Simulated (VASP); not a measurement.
# C2N (P6_3/mmc) in VASP: notebook, part 2 of 2

VASP 6.6.1. Earlier steps stand in the parts before.

## 3. Relaxation of cell and atoms, PBE

This run uses another cell than the first one, of 12.41 Å³/atom.

Input file INCAR:

```
  ALGO = Normal
  EDIFF = 1E-7
  EDIFFG = -0.04
  ENCUT = 600
  GGA = PE
  IBRION = 2
  ISIF = 3
  ISMEAR = 0
  LASPH = True
  LCHARG = False
  LREAL = False
  LWAVE = False
  NELM = 60
  NSW = 90
  PREC = Accurate
  SIGMA = 0.1
```

Input file KPOINTS:

```
k-points
0
Gamma
  6 6 4
```

Input file POSCAR:

```
C2N
1.0
    4.1071505500      0.0000000000      0.0000000000
   -2.0535752800      3.5568967200      0.0000000000
    0.0000000000      0.0000000000      5.0982360600
C N
4 2
Direct
    0.6666666700      0.3333333300      0.2500000000
    0.3333333300      0.6666666700      0.7500000000
    0.0000000000      0.0000000000      0.0000000000
    0.0000000000      0.0000000000      0.5000000000
    0.6666666700      0.3333333300      0.7500000000
    0.3333333300      0.6666666700      0.2500000000
```

Potentials or basis: VASP PAW PBE potentials, release 64 (C, N).

On the command line:

```console
$ cat potpaw_PBE.64/C/POTCAR potpaw_PBE.64/N/POTCAR > POTCAR
$ mpirun -np 1 vasp_std > vasp.out
```

It took 8.6 min on 1 thread of AMD EPYC 9R45 (Zen 5), shared host; peak memory 0.2 GiB.

Results (log left out):

```
Free energy                           : -47.1672 eV
Relaxed volume                        : 10.21 Å³/atom
Relaxed cell                          : a = 5.329 Å, b = 5.329 Å, c = 2.491 Å, α = 90.00°, β = 90.00°, γ = 120.00°
Space group after relaxing (to 0.1 Å) : P6_3/mmc (No. 194)
Pressure after relaxing               : 0.4 GPa
Band gap on the k mesh                : zero (bands 13 and 14 overlap by 5.89 eV)
```

Stress tensor (GPa, compression positive):
```
0.53 0.00 0.00
0.00 0.53 0.00
0.00 0.00 0.29
```

Final structure:
```cif
data_structure
_symmetry_space_group_name_H-M 'P 1'
_symmetry_Int_Tables_number 1
_cell_length_a 5.3290
_cell_length_b 5.3290
_cell_length_c 2.4911
_cell_angle_alpha 90.000
_cell_angle_beta 90.000
_cell_angle_gamma 120.000
_cell_volume 61.26
loop_
_atom_site_label
_atom_site_type_symbol
_atom_site_fract_x
_atom_site_fract_y
_atom_site_fract_z
_atom_site_occupancy
C1 C 0.66667 0.33333 0.25000 1
C2 C 0.33333 0.66667 0.75000 1
C3 C 0.00000 0.00000 0.00000 1
C4 C 0.00000 0.00000 0.50000 1
N1 N 0.66667 0.33333 0.75000 1
N2 N 0.33333 0.66667 0.25000 1
```

Levels at points of the mesh, in eV from the Fermi level:
```tsv
k point	band 8	band 9	band 10	band 11	band 12	band 13	band 14	band 15	band 16	band 17
(0.00, 0.00, 0.00)	-9.15	-8.35	-8.35	-5.63	-5.63	2.99	4.01	6.66	7.57	7.62
(0.50, 0.00, 0.00)	-8.82	-8.34	-7.80	-5.94	-5.65	3.83	3.91	7.03	7.31	7.56
(0.00, 0.00, 0.50)	-4.36	-4.36	-4.36	-2.04	-2.04	-2.04	-2.04	0.07	0.07	0.07
(0.50, 0.00, 0.50)	-4.50	-4.25	-4.25	-1.91	-1.91	-1.81	-1.81	-0.28	-0.28	0.09
```

Caveat: the volume moved by over 15 % at a fixed basis, so the end points are rough; the highest band isn't always empty, so the run may have too few bands.

## 4. Single point, PBE

This run uses another cell than the first one, of 15.86 Å³/atom.

Input file INCAR:

```
SYSTEM = C2N
  PREC = Accurate
  ENCUT = 520
  EDIFF = 1E-6
  ISMEAR = 0
  SIGMA = 0.1
  LREAL = .False.
  LASPH = .True.
  NELM = 80
  ALGO = Normal
  ISIF = 2
  LWAVE = .False.
  LCHARG = .True.
  GGA = PE
  LELF = .True.
  LVHAR = .True.
  NBANDS = 22
```

Input file KPOINTS:

```
regular mesh
0
Gamma
  6 6 14
  0 0 0
```

Input file POSCAR:

```
C2N
1.0
    6.6379002046      0.0000000000      0.0000000000
   -3.3189501023      5.7485902050      0.0000000000
    0.0000000000      0.0000000000      2.4943454123
C N
4 2
Direct
    0.6666666667      0.3333333333      0.2500000000
    0.3333333333      0.6666666667      0.7500000000
    0.0000000000      0.0000000000      0.0000000000
    0.0000000000      0.0000000000      0.5000000000
    0.6666666667      0.3333333333      0.7500000000
    0.3333333333      0.6666666667      0.2500000000
```

On the command line:

```console
$ cat potpaw_PBE.64/C/POTCAR potpaw_PBE.64/N/POTCAR > POTCAR
$ mpirun -np 1 vasp_std > vasp.out
```

It took 98 s on 1 thread of AMD EPYC 9R45 (Zen 5), shared host; peak memory 0.22 GiB.

The run converged. Its results:

* Free energy: -47.6357 eV
* Pressure: -0.2 GPa
* Band gap on the k mesh: zero (bands 13 and 14 overlap by 5.90 eV)

Stress tensor (GPa, compression positive):
```
-0.07  0.00  0.00
 0.00 -0.07  0.00
 0.00  0.00 -0.46
```

Levels at points of the mesh, in eV from the Fermi level:
| k point | band 8 | band 9 | band 10 | band 11 | band 12 | band 13 | band 14 | band 15 | band 16 | band 17 |
| --- | --- | --- | --- | --- | --- | --- | --- | --- | --- | --- |
| (0.00, 0.00, 0.00) | -9.11 | -8.81 | -8.81 | -5.74 | -5.74 | 1.79 | 3.59 | 4.79 | 5.85 | 5.85 |
| (0.50, 0.00, 0.00) | -9.04 | -8.88 | -8.76 | -5.78 | -5.73 | 2.76 | 3.03 | 4.77 | 5.35 | 5.72 |
| (0.00, 0.00, 0.50) | -4.65 | -4.65 | -4.65 | -2.19 | -2.19 | -2.19 | -2.19 | -0.07 | -0.07 | -0.07 |
| (0.50, 0.00, 0.50) | -4.65 | -4.64 | -4.64 | -2.19 | -2.19 | -2.19 | -2.19 | -0.11 | -0.11 | -0.05 |

## 5. Relaxation of cell and atoms, PBE

This run uses another cell than the first one, of 15.86 Å³/atom.

Input file INCAR:

```
SYSTEM = C2N
PREC = Accurate
ENCUT = 600
EDIFF = 1E-6
ISMEAR = 0
SIGMA = 0.1
LREAL = .False.
LASPH = .True.
NELM = 80
ALGO = Normal
ISIF = 3
LWAVE = .False.
LCHARG = .False.
GGA = PE
IBRION = 2
NSW = 100
EDIFFG = -0.01
```

Input file KPOINTS:

```
Automatic mesh
0
Gamma
  6 6 14
  0 0 0
```

POSCAR is that of step 4.

On the command line:

```console
$ cat potpaw_PBE.64/C/POTCAR potpaw_PBE.64/N/POTCAR > POTCAR
$ mpirun -np 1 vasp_std > vasp.out
```

Run time: 6.4 min. Hardware: 1 thread of AMD EPYC 9R45 (Zen 5), shared host; peak memory 0.25 GiB.

Results (log left out):

```
Free energy                           : -47.6203 eV
Relaxed volume                        : 14.92 Å³/atom
Relaxed cell                          : a = 6.437 Å, b = 6.437 Å, c = 2.494 Å, α = 90.00°, β = 90.00°, γ = 120.00°
Space group after relaxing (to 0.1 Å) : P6_3/mmc (No. 194)
Energy gained by relaxing             : 0.5 meV/atom
Ionic steps                           : 13
Pressure after relaxing               : 0.0 GPa
```

Stress tensor (GPa, compression positive):
```
 0.01  0.00  0.00
 0.00  0.01  0.00
 0.00  0.00 -0.09
```

The path:
| step | energy change (eV) | largest force (eV/Å) | pressure (GPa) | volume (Å³) |
| --- | --- | --- | --- | --- |
| 1 | 0.0000 | 0.0000 | -0.13 | 95.18 |
| 2 | -0.0001 | 0.0000 | 0.05 | 95.00 |
| 3 | -0.0001 | 0.0000 | 0.07 | 94.97 |
| 4 | -0.0001 | 0.0000 | 0.07 | 94.95 |
| 5 | -0.0002 | 0.0000 | 0.07 | 94.88 |
| 6 | -0.0004 | 0.0000 | 0.06 | 94.74 |
| 7 | -0.0006 | 0.0000 | 0.05 | 94.45 |
| 8 | -0.0011 | 0.0000 | 0.01 | 93.88 |
| 9 | -0.0020 | 0.0000 | -0.06 | 92.75 |
| 10 | -0.0029 | 0.0000 | -0.19 | 90.51 |
| 11 | -0.0029 | 0.0000 | -0.22 | 89.85 |
| 12 | -0.0029 | 0.0000 | 0.11 | 89.31 |
| 13 | -0.0030 | 0.0000 | -0.02 | 89.51 |

Final structure:
```xyz
6
Lattice="6.4375 0.0000 0.0000 -3.2187 5.5750 0.0000 0.0000 0.0000 2.4941" Properties=species:S:1:pos:R:3 pbc="T T T"
C     3.2187    1.8583    0.6235
C     0.0000    3.7167    1.8706
C     0.0000    0.0000    0.0000
C     0.0000    0.0000    1.2470
N     3.2187    1.8583    1.8706
N     0.0000    3.7167    0.6235
```

Levels at points of the mesh, in eV from the Fermi level:
| k point | band 9 | band 10 | band 11 | band 12 | band 13 | band 14 | band 15 | band 16 |
| --- | --- | --- | --- | --- | --- | --- | --- | --- |
| (0.00, 0.00, 0.00) | -8.80 | -8.80 | -6.26 | -6.26 | 1.75 | 3.62 | 4.87 | 5.97 |
| (0.50, 0.00, 0.00) | -8.86 | -8.72 | -6.31 | -6.25 | 2.80 | 3.06 | 4.82 | 5.47 |
| (0.00, 0.00, 0.50) | -4.65 | -4.65 | -2.21 | -2.21 | -2.21 | -2.21 | -0.59 | -0.59 |
| (0.50, 0.00, 0.50) | -4.64 | -4.64 | -2.20 | -2.20 | -2.20 | -2.20 | -0.65 | -0.65 |

Caveat: the highest band isn't always empty, so the run may have too few bands.

## 6. Relaxation of cell and atoms, PBE

This run uses another cell than the first one, of 13.80 Å³/atom.

Input file INCAR:

```
SYSTEM = C2N
PREC = Accurate
ENCUT = 600
EDIFF = 1E-6
ISMEAR = 0
SIGMA = 0.1
LREAL = .FALSE.
LASPH = .TRUE.
NELM = 60
ALGO = Normal
ISIF = 3
LWAVE = .FALSE.
LCHARG = .FALSE.
GGA = PE
IBRION = 2
NSW = 100
EDIFFG = -0.01
```

Input file KPOINTS:

```
Automatic mesh
0
G
  6 6 14
  0 0 0
```

POSCAR: that of step 5 with these lines changed.

```diff
@@ -2,5 +2,5 @@
 1.0
-    6.6379002046      0.0000000000      0.0000000000
-   -3.3189501023      5.7485902050      0.0000000000
-    0.0000000000      0.0000000000      2.4943454123
+    6.1876127497      0.0000000000      0.0000000000
+   -3.0938063748      5.3586298300      0.0000000000
+    0.0000000000      0.0000000000      2.4971314789
 C N
```

Potentials or basis: VASP PAW PBE potentials, release 64 (C, N).

On the command line:

```console
$ cat potpaw_PBE.64/C/POTCAR potpaw_PBE.64/N/POTCAR > POTCAR
$ mpirun -np 1 vasp_std > vasp.out
```

It took 5.4 min on 1 thread of AMD EPYC 9R45 (Zen 5), shared host; peak memory 0.22 GiB.

It converged, with:

```yaml
Free_energy: -47.6051 eV
Relaxed_volume: 15.47 Å³/atom
Relaxed_cell: a = 6.555 Å, b = 6.555 Å, c = 2.494 Å, α = 90.00°, β = 90.00°, γ = 120.00°
Space_group_after_relaxing_to_0.1_Å: P6_3/mmc (No. 194)
Energy_gained_by_relaxing: 2.5 meV/atom
Ionic_steps: 11
Pressure_after_relaxing: 0.0 GPa
```

The path:
| step | energy change (eV) | largest force (eV/Å) | pressure (GPa) | volume (Å³) |
| --- | --- | --- | --- | --- |
| 1 | 0.0000 | 0.0000 | -0.37 | 82.80 |
| 2 | 0.0225 | 0.0000 | 4.43 | 82.41 |
| 3 | -0.0010 | 0.0000 | 0.44 | 82.73 |
| 4 | -0.0021 | 0.0000 | 0.41 | 83.08 |
| 5 | -0.0051 | 0.0000 | 0.37 | 84.13 |
| 6 | -0.0097 | 0.0000 | 0.28 | 86.25 |
| 7 | -0.0144 | 0.0000 | 0.14 | 90.56 |
| 8 | -0.0149 | 0.0000 | 0.09 | 92.47 |
| 9 | -0.0149 | 0.0000 | 0.07 | 92.81 |
| 10 | -0.0027 | 0.0000 | -2.50 | 93.35 |
| 11 | -0.0149 | 0.0000 | 0.00 | 92.82 |

Final structure:
```
C N
1.0
     6.55525    0.00000    0.00000
    -3.27762    5.67701    0.00000
     0.00000    0.00000    2.49428
C N
4 2
Direct
  0.66667 0.33333 0.25000
  0.33333 0.66667 0.75000
  0.00000 0.00000 0.00000
  0.00000 0.00000 0.50000
  0.66667 0.33333 0.75000
  0.33333 0.66667 0.25000
```

Levels at points of the mesh, in eV from the Fermi level:
| k point | band 10 | band 11 | band 12 | band 13 | band 14 | band 15 |
| --- | --- | --- | --- | --- | --- | --- |
| (0.00, 0.00, 0.00) | -8.83 | -6.27 | -6.27 | 1.69 | 3.59 | 4.77 |
| (0.50, 0.00, 0.00) | -8.76 | -6.31 | -6.26 | 2.72 | 3.00 | 4.68 |
| (0.00, 0.00, 0.50) | -4.67 | -2.22 | -2.22 | -2.22 | -2.22 | -0.60 |
| (0.50, 0.00, 0.50) | -4.66 | -2.21 | -2.21 | -2.21 | -2.21 | -0.65 |

Caveat: the highest band isn't always empty, so the run may have too few bands.

## 7. Overview

```tsv
task	cell	k mesh	cutoff (eV)	gap on the mesh (eV)	pressure (GPa)	relaxed volume (Å³/atom)
relaxation of cell and atoms	relaxed from a = 6.123, b = 6.123, c = 2.495 Å, angles 90.0, 90.0, 120.0°, 6 atoms	3 × 3 × 6	600	-	0.1	13.51
relaxation of cell and atoms	relaxed from a = 4.107, b = 4.107, c = 5.098 Å, angles 90.0, 90.0, 120.0°, 6 atoms	6 × 6 × 4	600	none	0.4	10.21
single point	a = 6.638, b = 6.638, c = 2.494 Å, angles 90.0, 90.0, 120.0°, 6 atoms	6 × 6 × 14	520	none	-0.2	-
relaxation of cell and atoms	relaxed from a = 6.638, b = 6.638, c = 2.494 Å, angles 90.0, 90.0, 120.0°, 6 atoms	6 × 6 × 14	600	-	0.0	14.92
relaxation of cell and atoms	relaxed from a = 6.188, b = 6.188, c = 2.497 Å, angles 90.0, 90.0, 120.0°, 6 atoms	6 × 6 × 14	600	-	0.0	15.47
```

Alike in all rows: level PBE; potentials or basis VASP PAW PBE potentials, release 64 (C, N); no spin polarisation; smearing gaussian 0.1 eV.

Caveats: some runs use coarse meshes; the highest band isn't always empty, so the run may have too few bands (at least some runs); the volume moved by over 15 % at a fixed basis, so the end points are rough (at least some runs).

Total energies depend on the potentials used, so only differences within one code and one set of settings carry meaning.

Checking the settings:

The output of some of the VASP runs behind these results holds a warning:

```
Your highest band is occupied at some k-points! Unless you are
performing a calculation for an insulator or semiconductor, without
unoccupied bands, you have included TOO FEW BANDS!! Please increase
the parameter NBANDS in file INCAR to ensure that the highest band
is unoccupied at all k-points. It is always recommended to include
a few unoccupied bands to accelerate the convergence of
molecular-dynamics runs (even for insulators or semiconductors),
since the presence of unoccupied bands improves wavefunction
prediction and helps to suppress 'band-crossings'.
```

With so few bands the highest one wasn't always empty. A run without an empty band can't tell whether further states should be occupied, and if they should, its results are off.

The runs in the next table were repeated with the change shown and all else as before. The warning no longer appears. No other runs are compared here.

| run | change | quantity | first run | second run |
| --- | --- | --- | --- | --- |
| step 5: C2N, PBE, 6×6×14 mesh, input cell of 15.86 Å³ per atom | NBANDS default → 24 | relaxed volume per atom (Å³) | 14.92 | 15.30 |
| step 6: C2N, PBE, 6×6×14 mesh, input cell of 13.80 Å³ per atom | NBANDS default → 24 | energy per atom, σ → 0 (eV) | -7.9332 | -7.9374 |
| step 3: C2N, PBE, 6×6×4 mesh, input cell of 12.41 Å³ per atom | NBANDS default → 24 | energy per atom, σ → 0 (eV) | -7.8606 | -7.8605 |
| C2N, PBE, 3×3×6 mesh, input cell of 13.50 Å³ per atom; its input isn't in this part, but step 7 uses its results | NBANDS default → 24 | relaxed volume per atom (Å³) | 13.51 | 13.51 |

As far as this setting goes, the second runs' values are the better ones. But at least one second run ends far from its input cell, whose plane waves it kept, so it should be relaxed again from there. The other settings and the input cells are as before, and weren't tested. What the text above works out from the first values needs another look.

All runs used VASP 6.6.1, the later ones in a build with local bug fixes. The second runs took 38 s to 19 min each on one core of an Intel Xeon, on a shared host.
